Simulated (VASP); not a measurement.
# GaN (Fm-3m) in VASP: notebook, part 2 of 2

VASP 6.6.1.

### Step 3. G0W0 quasiparticle levels, LDA

POSCAR reads:

```
GaN
1.0
    0.0000000000      2.1085152350      2.1085152350
    2.1085152350      0.0000000000      2.1085152350
    2.1085152350      2.1085152350      0.0000000000
Ga N
1 1
Direct
    0.0000000000      0.0000000000      0.0000000000
    0.5000000000      0.5000000000      0.5000000000
```

INCAR.step1 reads:

```
SYSTEM = GaN
PREC     = Accurate       ! precision mode
ENCUT    = 500            ! plane-wave cutoff, eV
EDIFF    = 1E-8           ! SCF threshold, eV
ISMEAR   = 0              ! smearing method
SIGMA    = 0.01           ! smearing width, eV
LREAL    = .FALSE.        ! projectors in reciprocal space
LASPH    = .TRUE.         ! aspherical terms in the spheres
NELM     = 100            ! most SCF steps
ALGO     = Normal         ! electronic algorithm
LWAVE    = .TRUE.         ! write WAVECAR
LCHARG   = .FALSE.        ! write CHGCAR
```

INCAR.step2 reads:

```
SYSTEM = GaN
PREC     = Accurate       ! precision mode
ENCUT    = 500            ! plane-wave cutoff, eV
EDIFF    = 1E-8           ! SCF threshold, eV
ISMEAR   = 0              ! smearing method
SIGMA    = 0.01           ! smearing width, eV
LREAL    = .FALSE.        ! projectors in reciprocal space
LASPH    = .TRUE.         ! aspherical terms in the spheres
NELM     = 1              ! most SCF steps
ALGO     = Exact          ! electronic algorithm
LWAVE    = .TRUE.         ! write WAVECAR
LCHARG   = .FALSE.        ! write CHGCAR
NBANDS   = 49             ! bands
LOPTICS  = .TRUE.         ! frequency-dependent dielectric function
ISTART   = 1
```

INCAR.step3 reads:

```
SYSTEM = GaN
PREC     = Accurate       ! precision mode
ENCUT    = 500            ! plane-wave cutoff, eV
EDIFF    = 1E-8           ! SCF threshold, eV
ISMEAR   = 0              ! smearing method
SIGMA    = 0.01           ! smearing width, eV
LREAL    = .FALSE.        ! projectors in reciprocal space
LASPH    = .TRUE.         ! aspherical terms in the spheres
ALGO     = EVGW0          ! electronic algorithm
LWAVE    = .FALSE.        ! write WAVECAR
LCHARG   = .FALSE.        ! write CHGCAR
NELMGW   = 1            
NBANDS   = 49             ! bands
ENCUTGW  = 60.0           ! cutoff of the response function
NOMEGA   = 48             ! frequency points
PRECFOCK = Fast         
ISTART   = 1            
NBANDSGW = 17
```

KPOINTS reads:

```
regular mesh
0
G
  4 4 4
  0 0 0
```

Potentials or basis: VASP PAW LDA potentials, release 64 (Ga_d_GW, N_GW).

On the command line:

```bash
$ cat potpaw_LDA.64/Ga_d_GW/POTCAR potpaw_LDA.64/N_GW/POTCAR > POTCAR
$ cp INCAR.step1 INCAR
$ mpirun -np 1 vasp_std > vasp.out
$ cp INCAR.step2 INCAR
$ mpirun -np 1 vasp_std > vasp.out
$ cp INCAR.step3 INCAR
$ mpirun -np 1 vasp_std > vasp.out
```

OUTCAR:

```text
SYSTEM = GaN
   PREC = Accurate
   ENCUT = 500
   EDIFF = 1E-8
   ISMEAR = 0
   LREAL = .FALSE.
   LASPH = .TRUE.
   NELMGW = 1
   ENCUTGW = 60.0
   PRECFOCK = Fast
   ISTART = 1

 ion  position               nearest neighbor table
   1  0.000  0.000  0.000-   2 2.11   2 2.11   2 2.11   2 2.11   2 2.11   2 2.11
   2  0.500  0.500  0.500-   1 2.11   1 2.11   1 2.11   1 2.11   1 2.11   1 2.11

  LATTYP: Found a face centered cubic cell.
 ALAT       =     4.2170304700

  Lattice vectors:

 A1 = (   0.0000000000,   2.1085152350,   2.1085152350)
 A2 = (   2.1085152350,   0.0000000000,   2.1085152350)
 A3 = (   2.1085152350,   2.1085152350,   0.0000000000)

Analysis of symmetry for initial positions (statically):
=====================================================================
 Subroutine PRICEL returns:
 Original cell was already a primitive cell.

 Routine SETGRP: Setting up the symmetry group for a
 face centered cubic supercell.

 Subroutine GETGRP returns: Found 48 space group operations
 (whereof 48 operations were pure point group operations)
 out of a pool of 48 trial point group operations.

The static configuration has the point symmetry O_h .

Analysis of symmetry for dynamics (positions and initial velocities):
=====================================================================
 Subroutine PRICEL returns:
 Original cell was already a primitive cell.

 Routine SETGRP: Setting up the symmetry group for a
 face centered cubic supercell.

 Subroutine GETGRP returns: Found 48 space group operations
 (whereof 48 operations were pure point group operations)
 out of a pool of 48 trial point group operations.

The dynamic configuration has the point symmetry O_h .

 Subroutine INISYM returns: Found 48 space group operations
 (whereof 48 operations are pure point group operations),
[... 77 lines left out ...]
   ENCUT  =  500.0 eV  36.75 Ry    6.06 a.u.   5.44  5.44  5.44*2*pi/ulx,y,z
   NELM   =     60;   NELMIN=  2; NELMDL=  0     # of ELM steps
   EDIFF  = 0.1E-07   stopping-criterion for ELM
   LREAL  =      F    real-space projection
   EDIFFG = 0.1E-06   stopping-criterion for IOM
   NSW    =      0    number of steps for IOM
   IBRION =     -1    ionic relax: 0-MD 1-quasi-New 2-CG
   NFREE  =      0    steps in history (QN), initial steepest desc. (CG)
   ISIF   =      0    stress and relaxation
   ISYM   =      3    0-nonsym 1-usesym 2-fastsym
   POTIM  = 0.5000    time-step for ionic-motion
   TEBEG  =    0.0;   TEEND  =   0.0 temperature during run
   PSTRESS=    0.0 pullay stress
   NELECT =      18.0000    total number of electrons
   NUPDOWN=      -1.0000    fix difference up-down
   EMIN   =  10.00;   EMAX   =-10.00  energy-range for DOS
   EFERMI =   0.00;   METHOD = LEGACY
   ISMEAR =     0;   SIGMA  =   0.01  broadening in eV -4-tet -1-fermi 0-gaus
   EFERMI_NEDOS =   21; number of points for ismear=-14 and -15
   IALGO  =     38    algorithm
   IMIX   =      4    mixing-type and parameters
     AMIX     =   0.40;   BMIX     =  1.00
     AMIX_MAG =   1.60;   BMIX_MAG =  1.00
  volume/ion in A,a.u.               =       9.37        63.26
  Fermi-wavevector in a.u.,A,eV,Ry     =   1.615024  3.051952 35.488101  2.608302
  Thomas-Fermi vector in A             =   2.709838
   LORBIT       =      0    0 simple, 1 ext, 2 COOP (PROOUT), +10 PAW based schemes
   GGA     = CA    functional components
   LHFCALC =     T    Hartree Fock is set to
   PRECFOCK=fast      Normal, Fast or Accurate (Low or Medium for compatibility)
   ENCUT4O =  -1.0   cutoff for four orbital integrals eV
   NKREDX  =     1    reduce k-point grid by
   NKREDY  =     1    reduce k-point grid by
   NKREDZ  =     1    reduce k-point grid by
   AEXX    =    1.0000 exact exchange contribution
   HFSCREEN=    0.0000 screening length (either q_TF or 0.3 A-1)
   HFSCREENC=   0.0000 screening length for correlation (either q_TF or 0.3 A-1)
   ENCUTFOCK=  -1.0 apply spherical cutoff to Coloumb kernel
   IVDW    =     0    specifies the selected vdW correction
   LEPSILON=     F    determine dielectric tensor
   LRPA    =     F    only Hartree local field effects (RPA)
   LRPAFORCE           =     F    calculate RPA forces
   ENCUTGW             =  60.0    cutoff for response function in eV
   ENCUTGWSOFT         =  48.0    soft cutoff for Coulomb kernel in GW response function in eV
   ENCUTLF             =  -1.0    cutoff for local field effects
   NELMGW              =     1    number of iterations in solving QP/BSE equation
   NELMHF              =     1    number of iterations in the inner HF iteration
   NKREDLFX            =     1    NKREDLFY  =   1   NKREDLFZ  =   1
 non-spin polarized calculation
 Gauss-broadening in eV      SIGMA  =   0.01
  energy-cutoff  :      500.00
  volume of cell :       18.75
 maximum number of plane-waves:       531
 NGX is ok and might be reduce to    24
  NGX = 12; NGY = 12; NGZ = 12
   NGX = 11   NGY = 11   NGZ = 11
 maximum number of plane-waves:        22
 NGX is ok and might be reduce to    10

 QP shifts <psi_nk| G(iteration)W_0 |psi_nk>: iteration 1
 for sc-GW calculations column KS-energies equals QP-energies in previous step
 and V_xc(KS)=  KS-energies - (<T + V_ion + V_H > + <T+V_H+V_ion>^1  + <V_x>^1)

 k-point   1 :       0.0000    0.0000    0.0000
  band No.  KS-energies  QP-energies   sigma(KS)   V_xc(KS)     V^pw_x(r,r')   Z            occupation Imag(sigma)

      1      -9.6906     -10.3639     -15.4981     -14.5559     -24.1874       0.7147       2.0000       1.4040
      2      -6.6885     -10.3398     -26.7663     -21.8099     -34.9189       0.7367       2.0000       0.2454
      3      -6.6885     -10.3398     -26.7663     -21.8099     -34.9189       0.7367       2.0000       0.2454
      4      -6.6885     -10.3398     -26.7663     -21.8099     -34.9189       0.7367       2.0000       0.2454
      5      -6.5873     -10.3750     -27.1346     -22.0059     -35.4103       0.7385       2.0000       0.3024
      6      -6.5873     -10.3750     -27.1346     -22.0059     -35.4103       0.7385       2.0000       0.3024
[... 143 lines left out ...]
      3      -6.6806     -10.2936     -26.6171     -21.7129     -34.7599       0.7367       2.0000       0.2561
      4      -6.6596     -10.3464     -26.8772     -21.8636     -35.2012       0.7354       2.0000       0.3235
      5      -6.3998     -10.1286     -27.1802     -22.1350     -35.3457       0.7391       2.0000       0.2399
      6      -3.5365      -5.4443     -22.0882     -19.5154     -29.8414       0.7415       2.0000       0.5651
[... 9 lines left out ...]
     16      34.7766      36.3679     -12.9236     -14.8060      -5.9374       0.8454       0.0000      -1.4853
     17      37.1124      39.0177     -12.5186     -14.8254      -4.6706       0.8260       0.0000      -1.8807
```

OUTCAR.step2:

```text
SYSTEM = GaN
   PREC = Accurate
   ENCUT = 500
   EDIFF = 1E-8
[... 729 lines left out ...]
  --------------------------------------------------------------------------------------------------------------
     0.00000    12.97837    12.97837    12.97837     0.00000     0.00000    -0.00000
     1.26294    13.93174    13.93174    13.93174     0.00000     0.00000    -0.00000
     2.52589    20.45775    20.45775    20.45775     0.00000     0.00000    -0.00000
     3.78883     3.06019     3.06019     3.06019     0.00000     0.00000    -0.00000
     5.05177    21.37737    21.37737    21.37737     0.00000     0.00000    -0.00000
     6.31472    -0.41995    -0.41995    -0.41995     0.00000     0.00000     0.00000
[... 92 lines left out ...]
   123.76844     0.92946     0.92946     0.92946    -0.00000    -0.00000     0.00000
   125.03138     0.93124     0.93124     0.93124    -0.00000    -0.00000     0.00000
```

Run time: 56 s. Hardware: 1 thread of Intel Xeon 8259CL, shared host; peak memory 0.18 GiB.

Results:

- Band gap on the k mesh, mean-field level: 0.54 eV, indirect (least direct gap 2.88 eV)
- Quasiparticle gap: 1.57 eV
- Least direct quasiparticle gap: 3.52 eV

Caveat: the k points lie up to 0.65 Å⁻¹ apart; screening cutoff and mesh are small and nothing is extrapolated, so the quasiparticle values aren't converged. A k mesh can miss the band edges.

A closer look at the VASP input:

There is a warning in the output of one of the VASP runs behind these results (GaN, GW on LDA, 4×4×4 mesh):

```
Automatic setting of frequency mesh for GW failed. Frequency mesh
properly not suitable for determining QP energies. Consider
increasing number of kpoints.
```

The frequency grid, with NOMEGA = 48 and OMEGAMAX left to VASP, is too coarse for a Kohn–Sham gap of 0.54 eV. The warning speaks of k-points, but it appears when OMEGAMAX/NOMEGA is more than about half the Kohn–Sham gap, and a denser frequency grid ends it on the same k mesh.

So the calculation was run again with these lines in the INCAR, and nothing else changed:

```
NOMEGA = 128
OMEGAMAX = 30
```

The warning no longer appears. A third run, with NOMEGA = 224, tests whether that is enough.

|  | first run | second run | third run |
| --- | --- | --- | --- |
| quasiparticle gap (eV) | 1.57 | 1.58 | 1.57 |
| least direct quasiparticle gap (eV) | 3.52 | 3.49 | 3.50 |

Here the coarse grid did little harm: the three values of the gap lie within 0.01 eV, and those of the direct gap within 0.03 eV. That could only be known by checking. The k mesh, the bands and the response cutoff are unchanged, so this says nothing about their convergence.

All runs used VASP 6.6.1, the later ones in a build with local bug fixes that don't change this comparison. The second took 21 s on one core of an Intel Xeon 6975P-C, on a shared host.
